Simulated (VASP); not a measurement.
# WSe2 monolayer: G0W0 gap of a sheet against vacuum, part 4 of 5 (continued)

Wanted: the quasiparticle gap of a sheet of WSe2 monolayer, and how far the repeats disturb it.

VASP 6.6.1, plane waves and PAW; the level of theory is named at each step.

So far, quasiparticle gap on the mesh (eV): step 5 (G0W0, box 11 Å, bands in the sums 208) 2.30. Also gap on the k-mesh (eV): step 4 (empty bands, box 11 Å) 1.54.

## (9) Ground state with more vacuum, box 14 Å, height 14

This step: PBE, no spin polarisation; plane waves and PAW (W_sv_GW, Se_GW) (VASP 6.6.1).

The cell is made 14 Å high around the same sheet, and the chain is run again; the band count grows with the volume, so that the sums reach the same energy.

The input, INCAR:

```
SYSTEM = WSe2
PREC = Accurate
ENCUT = 340
EDIFF = 1E-08
NELM = 100
ISMEAR = 0
SIGMA = 0.01
LREAL = .FALSE.
ALGO = Normal
GGA = PE
NBANDS = 19
LASPH = .TRUE.
LORBIT = 11
LWAVE = .TRUE.
LCHARG = .FALSE.
KPAR = 8
```

The input, POSCAR:

```
WSe2
1.0
    3.3200000000      0.0000000000      0.0000000000
   -1.6600000000      2.8752043406      0.0000000000
    0.0000000000      0.0000000000     14.0000000000
W Se
1 2
Direct
    0.3333333333      0.6666666667      0.5000000000
    0.6666666667      0.3333333333      0.6196783751
    0.6666666667      0.3333333333      0.3803216249
```

KPOINTS is that of step 8.

The run is started by

```sh
> mpirun -np 8 vasp_std
```

The log of the run:

```text
[... set-up lines as in an earlier step ...]
 entering main loop
       N       E                     dE             d eps       ncg     rms          rms(c)
DAV:   1     0.168507554903E+03    0.16851E+03   -0.11321E+04   584   0.815E+02
DAV:   2    -0.151897702195E+02   -0.18370E+03   -0.18124E+03   681   0.245E+02
DAV:   3    -0.258468617636E+02   -0.10657E+02   -0.10612E+02   661   0.633E+01
DAV:   4    -0.259797713624E+02   -0.13291E+00   -0.13262E+00   634   0.659E+00
[...]
DAV:  20    -0.236889700641E+02   -0.15592E-06   -0.16429E-08   525   0.511E-04    0.573E-04
DAV:  21    -0.236889700839E+02   -0.19777E-07   -0.19002E-09   416   0.160E-04    0.199E-04
DAV:  22    -0.236889700829E+02    0.10164E-08   -0.36654E-10   415   0.647E-05
   1 F= -.23688970E+02 E0= -.23688970E+02  d E =-.529086E-29
 writing wavefunctions
```

It took 7.2 s on 8 MPI ranks; peak memory 1.4 GiB.

From OUTCAR (step 9):

```text
  Total       -0.4972581     -0.4972581     -0.3662417      0.0000000      0.0000000      0.0000000
  in kB       -5.9615284     -5.9615284     -4.3907993      0.0000000      0.0000000      0.0000000
  external PRESSURE =      -5.4379520 kB  Pullay stress =       0.0000000 kB

 POSITION                                       TOTAL-FORCE (eV/Angst)
 -----------------------------------------------------------------------------------
     -0.00000      1.91680      7.00000         0.000000      0.000000      0.000000
      1.66000      0.95840      8.67550        -0.000000      0.000000      0.074680
      1.66000      0.95840      5.32450        -0.000000      0.000000     -0.074680
 -----------------------------------------------------------------------------------
    total drift:                                0.000000     -0.000000     -0.000000

  FREE ENERGIE OF THE ION-ELECTRON SYSTEM (eV)
  ---------------------------------------------------
  free  energy   TOTEN  =       -23.6889700829 eV

  energy  without entropy=      -23.6889700829  energy(sigma->0) =      -23.68897008

[... 1 part as in an earlier step ...]

[... 2 further parts left out ...]
[key lines of the parts left out:]
E-fermi :   0.1555
```

## (10) Empty bands, box 14 Å, height 14

The empty bands are made again, for the run that follows.

The input, INCAR:

```
SYSTEM = WSe2
PREC = Accurate
ENCUT = 340
ISMEAR = 0
SIGMA = 0.01
LREAL = .FALSE.
GGA = PE
NBANDS = 264
LASPH = .TRUE.
ALGO = Exact
NELM = 1
LWAVE = .TRUE.
LCHARG = .FALSE.
LOPTICS = .TRUE.
NEDOS = 1000
CSHIFT = 0.1
```

POSCAR is that of step 9.

KPOINTS is that of step 9.

The run is started by

```sh
> mpirun -np 8 vasp_std
```

The log of the run:

```text
[banner, memory and clock lines left out]
running    8 mpi-ranks, on    1 nodes
[...]
[... a notice as in an earlier step ...]

 LDA part: xc-table for (Slater+PW92), standard interpolation
 found WAVECAR, reading the header
  number of bands has changed, file:    19 present:   264
  trying to continue reading WAVECAR, but it might fail
 POSCAR, INCAR and KPOINTS ok, starting setup
[...]
reading WAVECAR
 random initialization beyond band           19
 the WAVECAR file was read successfully
 initial charge from wavefunction
 entering main loop
       N       E                     dE             d eps       ncg     rms          rms(c)
DIA:   1    -0.236889700821E+02   -0.23689E+02    0.00000E+00     0   0.000E+00
   1 F= -.23688970E+02 E0= -.23688970E+02  d E =-.272288-105
 writing wavefunctions
 optical routines
 imaginary and real dielectric function
 recalculating local potential from charge density
 direction            1
 direction            2
 direction            3
```

Elapsed: 22 s, on 8 MPI ranks; peak memory 2.1 GiB.

OUTCAR, selected parts (step 10):

```text
  Total       -0.4972205     -0.4972205     -0.3661857      0.0000000      0.0000000      0.0000000
  in kB       -5.9610774     -5.9610774     -4.3901279      0.0000000      0.0000000      0.0000000
  external PRESSURE =      -5.4374275 kB  Pullay stress =       0.0000000 kB

 POSITION                                       TOTAL-FORCE (eV/Angst)
 -----------------------------------------------------------------------------------
     -0.00000      1.91680      7.00000        -0.000000      0.000000      0.000000
      1.66000      0.95840      8.67550         0.000000     -0.000000      0.074677
      1.66000      0.95840      5.32450         0.000000      0.000000     -0.074677
 -----------------------------------------------------------------------------------
    total drift:                                0.000000     -0.000000     -0.000000

  FREE ENERGIE OF THE ION-ELECTRON SYSTEM (eV)
  ---------------------------------------------------
  free  energy   TOTEN  =       -23.6889700821 eV

  energy  without entropy=      -23.6889700821  energy(sigma->0) =      -23.68897008

[... 1 part as in an earlier step ...]

[... 2 further parts left out ...]
[key lines of the parts left out:]
E-fermi :   0.2321
```

WAVECAR now holds 264 bands for 26 electrons.

## (11) G0W0, box 14 Å, bands in the sums 264, height 14

This step: G0W0 on PBE, no spin polarisation; plane waves and PAW (W_sv_GW, Se_GW) (VASP 6.6.1).

The input, INCAR:

```
SYSTEM = WSe2
PREC = Accurate
ENCUT = 340
ISMEAR = 0
SIGMA = 0.01
LREAL = .FALSE.
GGA = PE
NBANDS = 264
LASPH = .TRUE.
ALGO = EVGW0
NELMGW = 1
ENCUTGW = 90
NOMEGA = 48
PRECFOCK = Fast
NBANDSGW = 24
LWAVE = .FALSE.
LCHARG = .FALSE.
```

POSCAR is that of step 10.

KPOINTS is that of step 10.

The run is started by

```sh
> mpirun -np 8 vasp_std
```

The log of the run:

```text
[banner, memory and clock lines left out]
running    8 mpi-ranks, on    1 nodes
[...]
[... a notice as in an earlier step ...]

 [... a notice as in an earlier step ...]

 LDA part: xc-table for (Slater+PW92), standard interpolation
 found WAVECAR, reading the header
 POSCAR, INCAR and KPOINTS ok, starting setup
[...]
reading WAVECAR
 the WAVECAR file was read successfully
 initial charge from wavefunction
 available memory per node:     34.06 GB, setting MAXMEM to     34873

 The Fermi energy was updated, please check that it is located mid-gap
 values below the HOMO (VB) or above the LUMO (CB) will cause erroneous energies
 E-fermi :   0.8497

 calculate exact exchange contribution
 the WAVEDER file was read successfully
 [... a notice as in an earlier step ...]

energies w=
    0.000    0.000    1.071    0.000    2.137    0.000    3.195    0.000
    4.242    0.000    5.275    0.000    6.291    0.000    7.290    0.000
    8.271    0.000    9.234    0.000   10.181    0.000   11.112    0.000
[...]
total number of BLAS operations       4663.81 Gflops
NQ=   8    0.3333    0.1111    0.0000,
|.........|.........|.........|.........|.........|.........|.........|.........
 performed       9964000 updates of chi_q(r,r)
 total number of BLAS operations       5472.74 Gflops
NQ=   9    0.4444    0.1111    0.0000,
|.........|.........|.........|.........|.........|.........|.........|.........
 performed      11290000 updates of chi_q(r,r)
 total number of BLAS operations       6094.43 Gflops
NQ=  10    0.2222    0.2222    0.0000,
|.........|.........|.........|.........|.........|.........|.........|.........
 performed      12616000 updates of chi_q(r,r)
 total number of BLAS operations       6806.53 Gflops
NQ=  11    0.3333    0.2222    0.0000,
|.........|.........|.........|.........|.........|.........|.........|.........
 performed      14171000 updates of chi_q(r,r)
 total number of BLAS operations       7641.04 Gflops
NQ=  12    0.3333    0.3333    0.0000,
|.........|.........|.........|.........|.........|.........|.........|.........
 performed      14991000 updates of chi_q(r,r)
 total number of BLAS operations       8057.65 Gflops
 resolving degeneracies of screened two electron integrals

 calculate QP shifts <psi_nk| G(iteration)W_0 |psi_nk>: iteration 1
 entering main loop
```

It took 2.2 min on 8 MPI ranks; peak memory 2.6 GiB; 17 min of CPU time.

Parts of OUTCAR (step 11):

```text
 QP shifts <psi_nk| G(iteration)W_0 |psi_nk>: iteration 1
 for sc-GW calculations column KS-energies equals QP-energies in previous step
 and V_xc(KS)=  KS-energies - (<T + V_ion + V_H > + <T+V_H+V_ion>^1  + <V_x>^1)
 k-point   1 :       0.0000    0.0000    0.0000
  band No.  KS-energies  QP-energies   sigma(KS)   V_xc(KS)     V^pw_x(r,r')   Z            occupation Imag(sigma)
    ...
     10      -2.0569      -2.8565     -12.2243     -11.1956     -14.1525       0.7772       2.0000       0.3962
     11      -1.1634      -1.5105     -15.0670     -14.6163     -16.1786       0.7701       2.0000       0.2664
     12      -1.1634      -1.5105     -15.0670     -14.6163     -16.1786       0.7701       2.0000       0.2664
     13      -0.2321      -0.5516     -14.1491     -13.7339     -14.8013       0.7696       2.0000       0.2199
     14       2.9806       3.6802     -13.1274     -14.0288      -9.7142       0.7762       0.0000      -0.3572
     15       2.9806       3.6802     -13.1274     -14.0288      -9.7142       0.7762       0.0000      -0.3572
     16       3.1532       3.8293     -13.1346     -14.0089      -9.6987       0.7733       0.0000      -0.4057
     17       3.1532       3.8293     -13.1346     -14.0089      -9.6987       0.7733       0.0000      -0.4057
    ...

[... 1 part as in an earlier step ...]

[... 2 further parts left out ...]
[key lines of the parts left out:]
E-fermi :   0.8497
```

The gap is now 2.387 eV, +91 meV against the lowest cell. Of the change against the lowest cell, +0 meV is already in the starting gap. The sheet keeps a typed, unrelaxed lattice constant, and the Coulomb interaction between its repeats isn't cut. Spin-orbit coupling is left out. VASP warns that the automatic setting of its frequency mesh failed and advises more k points, so the value is in doubt.

## (12) Ground state with more vacuum, box 18 Å, height 18

This step: PBE, no spin polarisation; plane waves and PAW (W_sv_GW, Se_GW) (VASP 6.6.1).

The cell is made 18 Å high around the same sheet, and the chain is run again; the band count grows with the volume, so that the sums reach the same energy.

The input, INCAR:

```
SYSTEM = WSe2
PREC = Accurate
ENCUT = 340
EDIFF = 1E-08
NELM = 100
ISMEAR = 0
SIGMA = 0.01
LREAL = .FALSE.
ALGO = Normal
GGA = PE
NBANDS = 19
LASPH = .TRUE.
LORBIT = 11
LWAVE = .TRUE.
LCHARG = .FALSE.
KPAR = 8
```

The input, POSCAR:

```
WSe2
1.0
    3.3200000000      0.0000000000      0.0000000000
   -1.6600000000      2.8752043406      0.0000000000
    0.0000000000      0.0000000000     18.0000000000
W Se
1 2
Direct
    0.3333333333      0.6666666667      0.5000000000
    0.6666666667      0.3333333333      0.5930831807
    0.6666666667      0.3333333333      0.4069168193
```

KPOINTS is that of step 11.

The run is started by

```sh
> mpirun -np 8 vasp_std
```

The log of the run:

```text
[... set-up lines as in an earlier step ...]
 entering main loop
       N       E                     dE             d eps       ncg     rms          rms(c)
DAV:   1     0.190207608262E+03    0.19021E+03   -0.11027E+04   600   0.791E+02
DAV:   2    -0.120455759094E+02   -0.20225E+03   -0.19749E+03   678   0.240E+02
DAV:   3    -0.257632349463E+02   -0.13718E+02   -0.13658E+02   664   0.684E+01
DAV:   4    -0.259777555081E+02   -0.21452E+00   -0.21384E+00   639   0.822E+00
[...]
DAV:  23    -0.236889780464E+02   -0.11250E-06   -0.35831E-09   444   0.229E-04    0.112E-04
DAV:  24    -0.236889780621E+02   -0.15754E-07   -0.21266E-10   388   0.615E-05    0.146E-04
DAV:  25    -0.236889780666E+02   -0.44934E-08   -0.13479E-10   309   0.453E-05
   1 F= -.23688978E+02 E0= -.23688978E+02  d E =-.112653E-39
 writing wavefunctions
```

Run time: 8.8 s. Hardware: 8 MPI ranks; peak memory 1.7 GiB.

OUTCAR, selected parts (step 12):

```text
  Total       -0.4998424     -0.4998424     -0.3757378      0.0000000      0.0000000      0.0000000
  in kB       -4.6608418     -4.6608418     -3.5036132      0.0000000      0.0000000      0.0000000
  external PRESSURE =      -4.2750989 kB  Pullay stress =       0.0000000 kB

 POSITION                                       TOTAL-FORCE (eV/Angst)
 -----------------------------------------------------------------------------------
     -0.00000      1.91680      9.00000        -0.000000      0.000000      0.000000
      1.66000      0.95840     10.67550         0.000000      0.000000      0.074312
      1.66000      0.95840      7.32450         0.000000     -0.000000     -0.074312
 -----------------------------------------------------------------------------------
    total drift:                                0.000000     -0.000000     -0.000000

  FREE ENERGIE OF THE ION-ELECTRON SYSTEM (eV)
  ---------------------------------------------------
  free  energy   TOTEN  =       -23.6889780666 eV

  energy  without entropy=      -23.6889780666  energy(sigma->0) =      -23.68897807

[... 1 part as in an earlier step ...]

[... 2 further parts left out ...]
[key lines of the parts left out:]
E-fermi :  -0.9809
```

## (13) Empty bands, box 18 Å, height 18

The empty bands are made again, for the run that follows.

The input, INCAR:

```
SYSTEM = WSe2
PREC = Accurate
ENCUT = 340
ISMEAR = 0
SIGMA = 0.01
LREAL = .FALSE.
GGA = PE
NBANDS = 336
LASPH = .TRUE.
ALGO = Exact
NELM = 1
LWAVE = .TRUE.
LCHARG = .FALSE.
LOPTICS = .TRUE.
NEDOS = 1000
CSHIFT = 0.1
```

POSCAR is that of step 12.

KPOINTS is that of step 12.

The run is started by

```sh
> mpirun -np 8 vasp_std
```

The log of the run:

```text
[banner, memory and clock lines left out]
running    8 mpi-ranks, on    1 nodes
[...]
[... a notice as in an earlier step ...]

 LDA part: xc-table for (Slater+PW92), standard interpolation
 found WAVECAR, reading the header
  number of bands has changed, file:    19 present:   336
  trying to continue reading WAVECAR, but it might fail
 POSCAR, INCAR and KPOINTS ok, starting setup
[...]
reading WAVECAR
 random initialization beyond band           19
 the WAVECAR file was read successfully
 initial charge from wavefunction
 entering main loop
       N       E                     dE             d eps       ncg     rms          rms(c)
DIA:   1    -0.236889780682E+02   -0.23689E+02    0.00000E+00     0   0.000E+00
   1 F= -.23688978E+02 E0= -.23688978E+02  d E =-.157805E-24
 writing wavefunctions
 optical routines
 imaginary and real dielectric function
 recalculating local potential from charge density
 direction            1
 direction            2
 direction            3
```

Run time: 41 s. Hardware: 8 MPI ranks; peak memory 2.8 GiB; 5.1 min of CPU time.

Parts of OUTCAR (step 13):

```text
  Total       -0.4998672     -0.4998672     -0.3758017      0.0000000      0.0000000      0.0000000
  in kB       -4.6610733     -4.6610733     -3.5042092      0.0000000      0.0000000      0.0000000
  external PRESSURE =      -4.2754519 kB  Pullay stress =       0.0000000 kB

 POSITION                                       TOTAL-FORCE (eV/Angst)
 -----------------------------------------------------------------------------------
     -0.00000      1.91680      9.00000        -0.000000     -0.000000     -0.000000
      1.66000      0.95840     10.67550         0.000000      0.000000      0.074313
      1.66000      0.95840      7.32450         0.000000      0.000000     -0.074313
 -----------------------------------------------------------------------------------
    total drift:                                0.000000     -0.000000     -0.000000

  FREE ENERGIE OF THE ION-ELECTRON SYSTEM (eV)
  ---------------------------------------------------
  free  energy   TOTEN  =       -23.6889780682 eV

  energy  without entropy=      -23.6889780682  energy(sigma->0) =      -23.68897807

[... 1 part as in an earlier step ...]

[... 2 further parts left out ...]
[key lines of the parts left out:]
E-fermi :  -1.0026
```

WAVECAR now holds 336 bands for 26 electrons.

## Rerun on a finer frequency grid

Step 8, named below, is in an earlier part.

Before these numbers are used, one warning in the log of the run of step 11 needs an answer:

```text
|     Automatic setting of frequency mesh for GW failed. Frequency mesh       |
|     properly not suitable for determining QP energies. Consider             |
|     increasing number of kpoints.                                           |
```

With NOMEGA = 48 and the range left to VASP, the grid reaches 177 eV, and near 10 eV its points lie 0.95 eV apart. Its first step, 1.07 eV, is too large beside a starting gap of 1.54 eV. The warning suggests more k points, but the grid itself can be refined on the same mesh. Unless CSHIFT is set, fewer frequencies also mean a wider broadening of the response, and a wide broadening shifts the quasiparticle levels.

The rerun takes more frequencies, sets the end of the grid's dense part (OMEGAMAX), and fixes CSHIFT so that grid and broadening can be tested one at a time. After a fresh ground state and empty bands, the GW step runs with these changes:

```diff
-NOMEGA = 48
+NOMEGA = 384
+MAXMEM = 1400
+OMEGAMAX = 30
+CSHIFT = 0.2
```

MAXMEM only caps each rank's memory. One finer run alone wouldn't show convergence, so it is part of a series:

| run | NOMEGA | OMEGAMAX (eV) | CSHIFT (eV) | spacing near 10 eV (eV) | grid warning | gap (eV) | wall time |
| --- | --- | --- | --- | --- | --- | --- | --- |
| first run | 48 | default | default | 0.95 | yes | 2.387 | 2.2 min |
| the same again | 48 | default | default | 0.95 | yes | 2.387 | 4.2 min |
| test | 192 | 30 | 0.4 | 0.29 | no | 2.198 | 3.8 min |
| test | 192 | 30 | 0.2 | 0.29 | no | 2.191 | 4 min |
| rerun | 384 | 30 | 0.2 | 0.15 | no | 2.188 | 5 min |

Doubling the grid from 192 to 384 points moves the gap by 3 meV, and the warning is gone. Halving the broadening from 0.4 to 0.2 eV moves it by 7 meV. The rerun is thus converged in the frequency integration to about 0.02 eV. The first run was on 8 MPI ranks of AMD EPYC 9R45 (Zen 5), shared host. The new runs used another build of VASP 6.6.1, on 8 MPI ranks of AMD EPYC (Zen 3) in a virtual machine, shared host.

Each of these GW runs was repeated in this way:

| run | first gap (eV) | rerun (eV) | change (eV) | NOMEGA | last doubling (eV) | wall time, on various hosts |
| --- | --- | --- | --- | --- | --- | --- |
| G0W0 on PBE, 208 bands, third cell vector 11.000 Å | 2.296 | 2.129 | -0.167 | 48 → 384 | -0.002 | 97 s (8 ranks) → 3.7 min (8 ranks) |
| G0W0 on PBE, 232 bands, third cell vector 12.500 Å (step 8) | 2.347 | 2.162 | -0.185 | 48 → 384 | -0.008 | 1.9 min (8 ranks) → 3.7 min (8 ranks) |
| G0W0 on PBE, 264 bands, third cell vector 14.000 Å (step 11) | 2.387 | 2.188 | -0.199 | 48 → 384 | -0.003 | 2.2 min (8 ranks) → 5 min (8 ranks) |

The coarse grids put every gap too high, by 0.17 to 0.20 eV. The reruns' values replace them. The error isn't the same in every run: differences between these gaps change by up to 0.03 eV, so comparisons between the runs should be read from the reruns too. Any other number above that rests on the quasiparticle levels is still that of the coarse grid. The reruns keep the bands, response cutoff and k mesh of the first, so they say nothing about convergence in those.

[end of part 4 of 5]

[Lines on the potential files, build, host, timing and source positions are cut from VASP's logs without a mark.]

[Logs are printed without paths, hosts, clocks, repeated set-up lines and the standing remarks that a program may print on its own settings, such as how far it seeks lower states.]

[Hosts, paths, dates, database ids (printed as entryN), source tags and the programs' standing remarks are cut or masked in the printed files.]

[Pressures printed for these runs are not shown converged in the cutoff: they can be off by several GPa and have the wrong sign.]
